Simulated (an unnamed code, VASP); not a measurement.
## Sn3H: VASP beside the unnamed code

```
Sn H
1.0
     3.47011    0.00000    0.00000
    -1.73506    3.00521    0.00000
     0.00000    0.00000   10.84623
Sn H
3 1
Cartesian
  0.0000 0.0000 0.0000
  1.7351 1.0017 7.9277
  1.7351 1.0017 2.9186
  0.0000 0.0000 5.4231
```

Change from the starting cell: species swapped into the Mg3Zn type (P-6m2, No. 187).

Alike in both runs: task relaxation of cell and atoms; functional PBE; k mesh 6 × 6 × 2; occupations gaussian, width 0.1 eV; no spin polarisation.

|  | VASP | unnamed code |
| --- | --- | --- |
| version | VASP 6.6.1 | unnamed code |
| potentials or method | VASP PAW PBE potentials, release 64 (Sn_d, H) | scalar-relativistic, plane waves, PAW |
| plane-wave cutoff (eV) | 600 | 420 |
| valence electrons in the cell | 43 | 43 |

|  | VASP | unnamed code | unnamed code less VASP |
| --- | --- | --- | --- |
| gap on the k mesh at the Fermi level, each at its own relaxed structure (eV) | none | none | - |
| relaxed volume (Å³/atom) | 21.88 | 21.90 | +0.018 |
| relaxed length of the cell vector where the two differ most in proportion (Å) | 9.035 | 8.980 | -0.0550 |

A gap of «none» marks a metal or a gap that the smearing closes.

Noted on VASP's run: the volume moved by over 15 %; too few bands were computed for a metal, which may touch its energy and stress.

Run times:

- unnamed code: 35 s of wall time on 1 thread of an Arm Neoverse V2, started by `dft run input.yaml --threads 1 --pin off --max-ram 2560MiB --backend cpu --events-out ev --progress --plain --runs-dir out`.

Each run was timed once on a host shared with other jobs, which can slow it. The unnamed code's time covers its whole relaxation, of 12 steps. The unnamed code was a development build. These times show the scale of the cost.

A second look at the settings:

The output of the VASP run above holds a warning:

```
Your highest band is occupied at some k-points! Unless you are
performing a calculation for an insulator or semiconductor, without
unoccupied bands, you have included TOO FEW BANDS!! Please increase
the parameter NBANDS in file INCAR to ensure that the highest band
is unoccupied at all k-points. It is always recommended to include
a few unoccupied bands to accelerate the convergence of
molecular-dynamics runs (even for insulators or semiconductors),
since the presence of unoccupied bands improves wavefunction
prediction and helps to suppress 'band-crossings'.
```

With 25 bands the highest one wasn't always empty. A run without an empty band can't tell whether further states should be occupied, and if they should, its results are off.

So the calculation was run again with this line in the INCAR, all else as before:

```
NBANDS = 35
```

The warning no longer appears.

|  | first run | second run |
| --- | --- | --- |
| relaxed volume per atom (Å³) | 21.88 | 21.88 |
| relaxed length of the third cell vector (Å) | 9.035 | 8.976 |

The relaxed cell differs a little between the runs, which may also reflect where each relaxation stopped.

Both runs used VASP 6.6.1, the later one in a build with local bug fixes that don't change this comparison.
